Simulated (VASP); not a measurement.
**CsPbBr3: a GW gap and what it depends on**

How far does the GW correction to the gap of CsPbBr3 depend on the settings? The starting structure is a measured crystal structure from the Crystallography Open Database. Cell and atoms stay as given.

Main program and level: VASP 6.6.1; GW on LDA orbitals, with plane waves and PAW data sets made for GW.

## (1) The structure

It takes space group Pm-3m (No. 221, cubic). The conventional cell has a = 5.870 Å, b = 5.870 Å, c = 5.870 Å, α = 90.00°, β = 90.00°, γ = 90.00°. Nearest to Pb lie 6 Br at 2.94 Å. Nearest to Cs lie 12 Br at 4.15 Å. Nearest to Br lie 2 Pb at 2.94 Å and 4 Cs at 4.15 Å. Farther neighbours and most contacts between anions are not listed.

Structure file:

```cif
data_structure
_symmetry_space_group_name_H-M 'P 1'
_symmetry_Int_Tables_number 1
_cell_length_a 5.8700
_cell_length_b 5.8700
_cell_length_c 5.8700
_cell_angle_alpha 90.000
_cell_angle_beta 90.000
_cell_angle_gamma 90.000
_cell_volume 202.26
loop_
_atom_site_label
_atom_site_type_symbol
_atom_site_fract_x
_atom_site_fract_y
_atom_site_fract_z
_atom_site_occupancy
Pb1 Pb 0.50000 0.50000 0.50000 1
Cs2 Cs 0.00000 0.00000 0.00000 1
Br3 Br 0.50000 0.50000 0.00000 1
Br4 Br 0.50000 0.00000 0.50000 1
Br5 Br 0.00000 0.50000 0.50000 1
```

## (2) G0W0 (response cutoff 100 eV, 2×2×2 mesh)

It reads the orbitals and their derivatives (WAVECAR and WAVEDER) of a run with the empty bands, which follows a ground-state run; neither is shown.

INCAR reads:

```
SYSTEM = CsPbBr3
PREC = Accurate
ENCUT = 300
ISMEAR = 0
SIGMA = 0.01
LREAL = .FALSE.
GGA = CA
NBANDS = 464
ALGO = EVGW0
NELMGW = 1
ENCUTGW = 100
NOMEGA = 40
PRECFOCK = Fast
NBANDSGW = 32
LWAVE = .FALSE.
LCHARG = .FALSE.
```

POSCAR reads:

```
CsPbBr3
1.0
    5.8700000000      0.0000000000      0.0000000000
    0.0000000000      5.8700000000      0.0000000000
    0.0000000000      0.0000000000      5.8700000000
Pb Cs Br
1 1 3
Direct
    0.5000000000      0.5000000000      0.5000000000
    0.0000000000      0.0000000000      0.0000000000
    0.5000000000      0.5000000000      0.0000000000
    0.5000000000      0.0000000000      0.5000000000
    0.0000000000      0.5000000000      0.5000000000
```

KPOINTS reads:

```
Automatic mesh
0
Gamma
2 2 2
0 0 0
```

PAW data sets: Pb_d_GW, Cs_sv_GW and Br_GW (LDA family, release 64).

On the command line:

```
$ mpirun -np 8 vasp_std
```

Output:

```text
[banner, memory and clock lines left out]
running    8 mpi-ranks, on    1 nodes
 distrk:  each k-point on    8 cores,    1 groups
 distr:  one band on    1 cores,    8 groups

 POSCAR found type information on POSCAR PbCsBr
 POSCAR found :  3 types and       5 ions
|                                                                             |
|           W    W    AA    RRRRR   N    N  II  N    N   GGGG   !!!           |
|           W    W   A  A   R    R  NN   N  II  NN   N  G    G  !!!           |
|           W    W  A    A  R    R  N N  N  II  N N  N  G       !!!           |
|           W WW W  AAAAAA  RRRRR   N  N N  II  N  N N  G  GGG   !            |
|           WW  WW  A    A  R   R   N   NN  II  N   NN  G    G                |
|           W    W  A    A  R    R  N    N  II  N    N   GGGG   !!!           |
|                                                                             |
|     For optimal performance we recommend to set                             |
|       NCORE = 2 up to number-of-cores-per-socket                            |
|     NCORE specifies how many cores store one orbital (NPAR=cpu/NCORE).      |
|     This setting can greatly improve the performance of VASP for DFT.       |
|     The default, NCORE=1 might be grossly inefficient on modern             |
|     multi-core architectures or massively parallel machines. Do your [...]  |
|     Unfortunately you need to use the default for GW and RPA                |
|     calculations (for HF NCORE is supported but not extensively tested      |
|     yet).                                                                   |
|                                                                             |

|                                                                             |
|           W    W    AA    RRRRR   N    N  II  N    N   GGGG   !!!           |
|           W    W   A  A   R    R  NN   N  II  NN   N  G    G  !!!           |
|           W    W  A    A  R    R  N N  N  II  N N  N  G       !!!           |
|           W WW W  AAAAAA  RRRRR   N  N N  II  N  N N  G  GGG   !            |
|           WW  WW  A    A  R   R   N   NN  II  N   NN  G    G                |
|           W    W  A    A  R    R  N    N  II  N    N   GGGG   !!!           |
|                                                                             |
|     The default for ENCUTGWSOFT is different in this version of VASP.       |
|     please manually set ENCUTGWSOFT =100 in the INCAR file.                 |
|                                                                             |

 LDA part: xc-table for (Slater(with rela. corr.)+CA(PZ))
 , standard interpolation
 found WAVECAR, reading the header
 POSCAR, INCAR and KPOINTS ok, starting setup
 FFT: planning ... GRIDC
 FFT: planning ... GRID_SOFT
 FFT: planning ... GRID
 reading WAVECAR
 the WAVECAR file was read successfully
 initial charge from wavefunction
 available memory per node:     30.99 GB, setting MAXMEM to     31731

 The Fermi energy was updated, please check that it is located mid-gap
 values below the HOMO (VB) or above the LUMO (CB) will cause erroneous energies
 E-fermi :   1.5897

 calculate exact exchange contribution
 the WAVEDER file was read successfully
|                                                                             |
|           W    W    AA    RRRRR   N    N  II  N    N   GGGG   !!!           |
|           W    W   A  A   R    R  NN   N  II  NN   N  G    G  !!!           |
|           W    W  A    A  R    R  N N  N  II  N N  N  G       !!!           |
|           W WW W  AAAAAA  RRRRR   N  N N  II  N  N N  G  GGG   !            |
|           WW  WW  A    A  R   R   N   NN  II  N   NN  G    G                |
|           W    W  A    A  R    R  N    N  II  N    N   GGGG   !!!           |
|                                                                             |
|     Automatic setting of frequency mesh for GW failed. Frequency mesh       |
|     properly not suitable for determining QP energies. Consider             |
|     increasing number of kpoints.                                           |
|                                                                             |

energies w=
    0.000    0.000    2.368    0.000    4.724    0.000    7.055    0.000
    9.352    0.000   11.609    0.000   13.819    0.000   15.983    0.000
   18.101    0.000   20.177    0.000   22.215    0.000   24.222    0.000
   26.206    0.000   28.175    0.000   30.139    0.000   32.109    0.000
   34.096    0.000   36.111    0.000   38.170    0.000   40.287    0.000
   42.480    0.000   44.769    0.000   47.176    0.000   49.729    0.000
   52.461    0.000   55.413    0.000   58.633    0.000   62.183    0.000
   66.145    0.000   70.620    0.000   75.745    0.000   81.708    0.000
   88.763    0.000   97.280    0.000  107.802    0.000  121.165    0.000
  138.727    0.000  162.844    0.000  197.993    0.000  253.847    0.000
 responsefunction array rank=     480
 LDA part: xc-table for (Slater(with rela. corr.)+CA(PZ))
 , standard interpolation

 min. memory requirement per mpi rank    260.5 MB, per node   2083.7 MB

 allocating   5 responsefunctions rank=   480
 shmem allocating  40 responsefunctions rank=   480
 response function shared by NCSHMEM nodes    1
 Doing            5  frequencies on each core in blocks of           40
NQ=   1    0.0000    0.0000    0.0000,
|.........|.........|.........|.........|.........|.........|.........|.........
 performed        281000 updates of chi_q(r,r)
[... 10 lines left out ...]
|.........|.........|.........|.........|.........|.........|.........|.........
 performed       1360000 updates of chi_q(r,r)
 total number of BLAS operations       2391.22 Gflops
 resolving degeneracies of screened two electron integrals

 calculate QP shifts <psi_nk| G(iteration)W_0 |psi_nk>: iteration 1
 entering main loop
```

Wall time 26 s (8 MPI ranks of Intel Xeon 6975P-C (Granite Rapids), shared host); peak memory 2.7 GiB.

Lines that name or quote the potential files are left out of all logs, and their timing lines are given in words.

Parts of OUTCAR (step 2):

```text
ion  position               nearest neighbor table
   1  0.500  0.500  0.500-   3 2.94   4 2.94   5 2.94   3 2.94   4 2.94   5 2.94
   2  0.000  0.000  0.000-
   3  0.500  0.500  0.000-   1 2.94   1 2.94
   4  0.500  0.000  0.500-   1 2.94   1 2.94
   5  0.000  0.500  0.500-   1 2.94   1 2.94

  LATTYP: Found a simple cubic cell.
 ALAT       =     5.8700000000

 Subroutine GETGRP returns: Found 48 space group operations
 (whereof 48 operations were pure point group operations)

The static configuration has the point symmetry O_h .

 Found      4 irreducible k-points:

   k-points           NKPTS =      4   k-points in BZ     NKDIM =      8   number of bands    NBANDS=    464

   dimension x,y,z NGX =    36 NGY =   36 NGZ =   36
   dimension x,y,z NGXF=    72 NGYF=   72 NGZF=   72

   ENCUT  =  300.0 eV  22.05 Ry    4.70 a.u.   8.29  8.29  8.29*2*pi/ulx,y,z

   NELECT =      46.0000    total number of electrons

  energy-cutoff  :      300.00
  volume of cell :      202.26
      direct lattice vectors                 reciprocal lattice vectors
     5.870000000  0.000000000  0.000000000     0.170357751  0.000000000  0.000000000
     0.000000000  5.870000000  0.000000000     0.000000000  0.170357751  0.000000000
     0.000000000  0.000000000  5.870000000     0.000000000  0.000000000  0.170357751

 k-points in reciprocal lattice and weights: Automatic mesh
   0.00000000  0.00000000  0.00000000       0.125
   0.50000000  0.00000000  0.00000000       0.375
   0.50000000  0.50000000  0.00000000       0.375
   0.50000000  0.50000000  0.50000000       0.125

 E-fermi :   1.5897

 QP shifts <psi_nk| G(iteration)W_0 |psi_nk>: iteration 1
 for sc-GW calculations column KS-energies equals QP-energies in previous step
 and V_xc(KS)=  KS-energies - (<T + V_ion + V_H > + <T+V_H+V_ion>^1  + <V_x>^1)
 k-point   1 :       0.0000    0.0000    0.0000
  band No.  KS-energies  QP-energies   sigma(KS)   V_xc(KS)     V^pw_x(r,r')   Z            occupation Imag(sigma)
    ...
     20      -1.1403      -2.7541     -14.2664     -12.3380     -16.1444       0.8369       2.0000       0.7961
     21      -1.0175      -2.5348     -14.4524     -12.6358     -16.2810       0.8353       2.0000       0.7745
     22      -1.0175      -2.5348     -14.4524     -12.6358     -16.2810       0.8353       2.0000       0.7745
     23      -1.0175      -2.5348     -14.4524     -12.6358     -16.2810       0.8353       2.0000       0.7745
     24       3.6334       4.7659      -5.4631      -6.7463      -2.6030       0.8825       0.0000      -0.6203
     25       4.8239       6.0128      -5.3997      -6.7450      -2.5914       0.8837       0.0000      -0.6311
     26       4.8239       6.0128      -5.3997      -6.7450      -2.5914       0.8837       0.0000      -0.6311
     27       5.6156       6.8560      -6.1770      -7.5900      -3.2106       0.8779       0.0000      -0.6565
    ...

 k-point   2 :       0.5000    0.0000    0.0000
  band No.  KS-energies  QP-energies   sigma(KS)   V_xc(KS)     V^pw_x(r,r')   Z            occupation Imag(sigma)
    ...
     20      -1.2856      -2.8987     -13.9194     -11.9978     -15.7597       0.8395       2.0000       0.7912
     21      -1.1330      -2.6948     -14.2566     -12.3896     -16.0982       0.8365       2.0000       0.7843
     22      -1.1330      -2.6948     -14.2566     -12.3896     -16.0982       0.8365       2.0000       0.7843
     23      -0.4436      -1.9412     -14.8812     -13.0959     -16.2901       0.8388       2.0000       0.6668
     24       3.2970       4.2560      -9.4792     -10.5909      -6.5557       0.8626       0.0000      -0.6455
     25       5.1500       6.4237      -6.2016      -7.6509      -3.3105       0.8788       0.0000      -0.6532
     26       5.7202       6.8700      -5.6781      -6.9820      -2.7450       0.8818       0.0000      -0.6734
     27       5.8937       7.2520      -6.1780      -7.7201      -3.3136       0.8808       0.0000      -0.6648
    ...

 k-point   3 :       0.5000    0.5000    0.0000
  band No.  KS-energies  QP-energies   sigma(KS)   V_xc(KS)     V^pw_x(r,r')   Z            occupation Imag(sigma)
    ...
     20      -1.3803      -3.0487     -13.9394     -11.9539     -15.8076       0.8403       2.0000       0.8028
     21      -1.2501      -2.8562     -14.8904     -12.9664     -16.7236       0.8348       2.0000       0.7687
     22      -0.6432      -2.1558     -14.6347     -12.8200     -16.4465       0.8335       2.0000       0.7596
     23       0.2674      -1.1397     -14.8706     -13.1954     -15.9767       0.8400       2.0000       0.5944
     24       2.7975       3.7213      -9.1556     -10.2257      -6.2957       0.8632       0.0000      -0.6155
     25       2.7975       3.7213      -9.1556     -10.2257      -6.2957       0.8632       0.0000      -0.6155
     26       5.6506       6.8592      -9.5134     -10.9132      -6.4540       0.8634       0.0000      -0.7303
     27       5.9364       7.4237      -6.2339      -7.9253      -3.2265       0.8793       0.0000      -0.6800
    ...

 k-point   4 :       0.5000    0.5000    0.5000
  band No.  KS-energies  QP-energies   sigma(KS)   V_xc(KS)     V^pw_x(r,r')   Z            occupation Imag(sigma)
    ...
     20      -0.6299      -2.1416     -14.6658     -12.8506     -16.4813       0.8328       2.0000       0.7601
     21      -0.6299      -2.1416     -14.6658     -12.8506     -16.4813       0.8328       2.0000       0.7601
     22      -0.6299      -2.1416     -14.6658     -12.8506     -16.4813       0.8328       2.0000       0.7601
     23       0.9607      -0.3690     -14.9593     -13.3773     -15.8234       0.8406       2.0000       0.5382
     24       2.2188       3.1281      -8.5745      -9.6263      -5.7344       0.8645       0.0000      -0.5994
     25       2.2188       3.1281      -8.5745      -9.6263      -5.7344       0.8645       0.0000      -0.5994
     26       2.2188       3.1281      -8.5745      -9.6263      -5.7344       0.8645       0.0000      -0.5994
     27       5.1670       6.4137      -5.4977      -6.9110      -2.5343       0.8822       0.0000      -0.6492
    ...
```

G0W0 (response cutoff 100 eV, 2×2×2 mesh): the quasiparticle gap on this mesh is 3.497 eV, +2.239 eV from the LDA gap on the same points, with 464 bands.

## (3) G0W0 (response cutoff 160 eV, 2×2×2 mesh)

It reads the orbitals and their derivatives (WAVECAR and WAVEDER) of a run with the empty bands, which follows a ground-state run; neither is shown.

Changes to INCAR since step 2:

```diff
@@ -7,6 +7,6 @@
 GGA = CA
-NBANDS = 464
+NBANDS = 936
 ALGO = EVGW0
 NELMGW = 1
-ENCUTGW = 100
+ENCUTGW = 160
 NOMEGA = 40
```

POSCAR is that of step 2.

KPOINTS is that of step 2.

On the command line:

```
$ mpirun -np 8 vasp_std
```

Output:

```text
[banner, memory and clock lines left out]
running    8 mpi-ranks, on    1 nodes
[...]
[... a notice as in an earlier step ...]

|                                                                             |
|           W    W    AA    RRRRR   N    N  II  N    N   GGGG   !!!           |
|           W    W   A  A   R    R  NN   N  II  NN   N  G    G  !!!           |
|           W    W  A    A  R    R  N N  N  II  N N  N  G       !!!           |
|           W WW W  AAAAAA  RRRRR   N  N N  II  N  N N  G  GGG   !            |
|           WW  WW  A    A  R   R   N   NN  II  N   NN  G    G                |
|           W    W  A    A  R    R  N    N  II  N    N   GGGG   !!!           |
|                                                                             |
|     The default for ENCUTGWSOFT is different in this version of VASP.       |
|     please manually set ENCUTGWSOFT =160 in the INCAR file.                 |
|                                                                             |

[...]
min. memory requirement per mpi rank    763.1 MB, per node   6104.6 MB

 allocating   5 responsefunctions rank=   952
 shmem allocating  40 responsefunctions rank=   952
 response function shared by NCSHMEM nodes    1
 Doing            5  frequencies on each core in blocks of           40
NQ=   1    0.0000    0.0000    0.0000,
|.........|.........|.........|.........|.........|.........|.........|.........
 performed        575000 updates of chi_q(r,r)
[... 4 lines left out ...]
 total number of BLAS operations       9412.08 Gflops
NQ=   3    0.5000    0.5000    0.0000,
|.........|.........|.........|.........|.........|.........|.........|.........
 performed       2205000 updates of chi_q(r,r)
 total number of BLAS operations      15322.75 Gflops
NQ=   4    0.5000    0.5000    0.5000,
|.........|.........|.........|.........|.........|.........|.........|.........
 performed       2780000 updates of chi_q(r,r)
 total number of BLAS operations      19152.76 Gflops
 resolving degeneracies of screened two electron integrals

 calculate QP shifts <psi_nk| G(iteration)W_0 |psi_nk>: iteration 1
 entering main loop
[key lines of the parts left out:]
E-fermi :   1.5897
```

Wall time 95 s (8 MPI ranks); peak memory 7 GiB; 13 min of CPU time.

From OUTCAR (step 3):

```text
 QP shifts <psi_nk| G(iteration)W_0 |psi_nk>: iteration 1
 for sc-GW calculations column KS-energies equals QP-energies in previous step
 and V_xc(KS)=  KS-energies - (<T + V_ion + V_H > + <T+V_H+V_ion>^1  + <V_x>^1)
 k-point   1 :       0.0000    0.0000    0.0000
  band No.  KS-energies  QP-energies   sigma(KS)   V_xc(KS)     V^pw_x(r,r')   Z            occupation Imag(sigma)
    ...
     20      -1.1403      -2.9693     -14.5280     -12.3380     -16.1444       0.8352       2.0000       0.7893
     21      -1.0175      -2.7608     -14.7277     -12.6358     -16.2810       0.8334       2.0000       0.7674
     22      -1.0175      -2.7608     -14.7277     -12.6358     -16.2810       0.8334       2.0000       0.7674
     23      -1.0175      -2.7608     -14.7277     -12.6358     -16.2810       0.8334       2.0000       0.7674
     24       3.6334       4.7089      -5.5278      -6.7463      -2.6030       0.8826       0.0000      -0.6214
     25       4.8239       5.9558      -5.4643      -6.7450      -2.5914       0.8838       0.0000      -0.6324
     26       4.8239       5.9558      -5.4643      -6.7450      -2.5914       0.8838       0.0000      -0.6324
     27       5.6156       6.7851      -6.2575      -7.5900      -3.2106       0.8777       0.0000      -0.6580
    ...

[... 1 part as in an earlier step ...]

[... 2 further parts left out ...]
[key lines of the parts left out:]
E-fermi :   1.5897
```

G0W0 (response cutoff 160 eV, 2×2×2 mesh): the quasiparticle gap on this mesh is 3.627 eV, +2.369 eV from the LDA gap on the same points, with 936 bands.

## Going back to the frequency grid

One thing was left open. The log of the run of step 3 says:

```text
 -----------------------------------------------------------------------------
|                                                                             |
|           W    W    AA    RRRRR   N    N  II  N    N   GGGG   !!!           |
|           W    W   A  A   R    R  NN   N  II  NN   N  G    G  !!!           |
|           W    W  A    A  R    R  N N  N  II  N N  N  G       !!!           |
|           W WW W  AAAAAA  RRRRR   N  N N  II  N  N N  G  GGG   !            |
|           WW  WW  A    A  R   R   N   NN  II  N   NN  G    G                |
|           W    W  A    A  R    R  N    N  II  N    N   GGGG   !!!           |
|                                                                             |
|     Automatic setting of frequency mesh for GW failed. Frequency mesh       |
|     properly not suitable for determining QP energies. Consider             |
|     increasing number of kpoints.                                           |
|                                                                             |
 -----------------------------------------------------------------------------
```

NOMEGA = 40 has to cover frequencies up to 320 eV, and near 10 eV its points are 2.29 eV apart. Its first step, 2.41 eV, is too large beside a starting gap of 1.26 eV. The warning suggests more k points, but the grid itself can be refined on the same mesh. Unless CSHIFT is set, fewer frequencies also mean a wider broadening of the response, and a wide broadening shifts the quasiparticle levels.

The rerun takes more frequencies, sets the end of the grid's dense part (OMEGAMAX), and fixes CSHIFT so that grid and broadening can be tested one at a time. After a fresh ground state and empty bands, the GW step runs with these changes:

```diff
-NOMEGA = 40
+NOMEGA = 384
+MAXMEM = 1400
+OMEGAMAX = 30
+CSHIFT = 0.2
```

MAXMEM only caps each rank's memory. Started by `mpirun -np 26 vasp_std`, it gives these band edges in OUTCAR:

```text
 k-point   4 :       0.5000    0.5000    0.5000
  band No.  KS-energies  QP-energies   sigma(KS)   V_xc(KS)     V^pw_x(r,r')   Z            occupation Imag(sigma)
    ...
     23       0.9607      -0.0232     -14.7091     -13.3773     -15.8234       0.7388       2.0000       0.0353
     24       2.2188       2.3492      -9.4532      -9.6263      -5.7344       0.7531       0.0000      -0.0567
```

The series that tests it:

| run | NOMEGA | OMEGAMAX (eV) | CSHIFT (eV) | spacing near 10 eV (eV) | grid warning | gap (eV) | wall time |
| --- | --- | --- | --- | --- | --- | --- | --- |
| first run | 40 | default | default | 2.29 | yes | 3.627 | 95 s |
| the same again | 40 | default | default | 2.29 | yes | 3.627 | 2.8 min |
| test | 192 | 30 | 0.4 | 0.31 | no | 2.410 | 6.8 min |
| test | 192 | 30 | 0.2 | 0.31 | no | 2.377 | 6.4 min |
| rerun | 384 | 30 | 0.2 | 0.15 | no | 2.372 | 11 min |
| test | 384 | 30 | 0.1 | 0.15 | no | 2.373 | 11 min |

Doubling the grid from 192 to 384 points moves the gap by 5 meV, and the warning is gone. Halving the broadening from 0.4 to 0.2 eV moves it by 33 meV, and halving it again by 1 meV. So the frequency integration is now good to about 0.02 eV. The first run was on 8 MPI ranks of Intel Xeon 6975P-C (Granite Rapids), shared host. The new runs used another build of VASP 6.6.1, on 26 MPI ranks of AMD EPYC (Zen 3) in a virtual machine, shared host.

Each of these GW runs was repeated in this way:

| run | first gap (eV) | rerun (eV) | change (eV) | NOMEGA | last doubling (eV) | wall time, on various hosts |
| --- | --- | --- | --- | --- | --- | --- |
| G0W0 on LDA, 464 bands, ENCUTGW 100 eV (step 2) | 3.497 | 2.245 | -1.252 | 40 → 384 | -0.001 | 26 s (8 ranks) → 2.1 min (16 ranks) |
| G0W0 on LDA, 936 bands, ENCUTGW 160 eV (step 3) | 3.627 | 2.372 | -1.255 | 40 → 384 | -0.005 | 95 s (8 ranks) → 11 min (26 ranks) |

The coarse grids put every gap about 1.25 eV too high. The reruns' values replace them. Differences between these gaps change by up to 0.003 eV. Any other number above that rests on the quasiparticle levels is still that of the coarse grid. The reruns keep the bands, response cutoff and k mesh of the first, so they say nothing about convergence in those.

[end of part 1 of 2]

[Lines on the potential files, build, host, timing and source positions are cut from VASP's logs without a mark.]

[Logs are printed without paths, hosts, clocks, repeated set-up lines and the standing remarks that a program may print on its own settings, such as how far it seeks lower states.]

[Hosts, paths, dates, database ids (printed as entryN), source tags and the programs' standing remarks are cut or masked in the printed files.]
